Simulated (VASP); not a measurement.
TiNbTe3:

```
Ti Nb Te
1.0
     5.16393    0.00000    0.00000
     0.00000    5.16393    0.00000
     0.00000    0.00000    5.16393
Ti Nb Te
1 1 3
Direct
  0.50000 0.50000 0.50000
  0.00000 0.00000 0.00000
  0.00000 0.50000 0.50000
  0.50000 0.00000 0.50000
  0.50000 0.50000 0.00000
```

The cell was generated, and may not be a known phase.

| Property | Result |
| --- | --- |
| Program | VASP 6.6.1 |
| Task | relaxation of cell and atoms |
| Functional | PBE |
| Potentials or basis | VASP PAW PBE potentials, release 64 (Ti_sv, Nb_sv, Te) |
| Cutoff | 500 eV |
| k mesh | 3 × 3 × 3 |
| Occupations | gaussian, width 0.2 eV |
| Spin | no spin polarisation |

At the start: pressure 2.2 GPa; volume 27.54 Å³/atom.

Question: How do energy, volume and symmetry change on relaxing?

Answer: Over 3 steps the energy falls by 6.6 meV/atom and the volume is 28.54 Å³/atom (+3.6 %); space group Pm-3m (No. 221, to 0.1 Å) before and after.

Step by step:
```tsv
step	energy change (eV)	largest force (eV/Å)	pressure (GPa)	volume (Å³)
1	0.0000	0.0000	2.19	137.70
2	-0.0249	0.0000	-1.00	145.34
3	-0.0332	0.0000	0.00	142.71
```

Final structure:
```yaml
crystal:
  lattice:
    - [5.22583, 0.00000, 0.00000]
    - [0.00000, 5.22583, 0.00000]
    - [0.00000, 0.00000, 5.22583]
  atoms:
    - { symbol: Ti, position: [0.50000, 0.50000, 0.50000] }
    - { symbol: Nb, position: [0.00000, 0.00000, 0.00000] }
    - { symbol: Te, position: [0.00000, 0.50000, 0.50000] }
    - { symbol: Te, position: [0.50000, 0.00000, 0.50000] }
    - { symbol: Te, position: [0.50000, 0.50000, 0.00000] }
```

Caveat: the k points lie up to 0.40 Å⁻¹ apart in the final cell; the highest band isn't always empty, so the run may have too few bands.

The PBE cell relaxation behind this (5 atoms in its input) took 1.9 min on one MPI rank of Intel Xeon 8481C. Launch command: `mpirun -np 1 vasp_std > vasp.out`. The host was shared, so the time is rough.

Checking the settings:

The output of the VASP run above holds a warning:

```
Your highest band is occupied at some k-points! Unless you are
performing a calculation for an insulator or semiconductor, without
unoccupied bands, you have included TOO FEW BANDS!! Please increase
the parameter NBANDS in file INCAR to ensure that the highest band
is unoccupied at all k-points. It is always recommended to include
a few unoccupied bands to accelerate the convergence of
molecular-dynamics runs (even for insulators or semiconductors),
since the presence of unoccupied bands improves wavefunction
prediction and helps to suppress 'band-crossings'.
```

With 25 bands the highest one wasn't always empty. A run without an empty band can't tell whether further states should be occupied, and if they should, its results are off.

The run was repeated with this line in the INCAR, all else as before:

```
NBANDS = 35
```

The warning no longer appears.

|  | first run | second run |
| --- | --- | --- |
| energy per atom, σ → 0 (eV) | -4.7862 | -4.7888 |
| relaxed volume per atom (Å³) | 28.54 | 28.59 |
| relaxed length of the first cell vector (Å) | 5.226 | 5.229 |

With the change the energy per atom falls by 0.0026 eV. As far as this setting goes, the second run's values are the better ones. The other settings and the input cell are as before, and weren't tested.

Both runs used VASP 6.6.1, the later one in a build with local bug fixes that don't change this comparison. The second took 79 s on one core of an Intel Xeon Platinum 8375C, on a shared host.
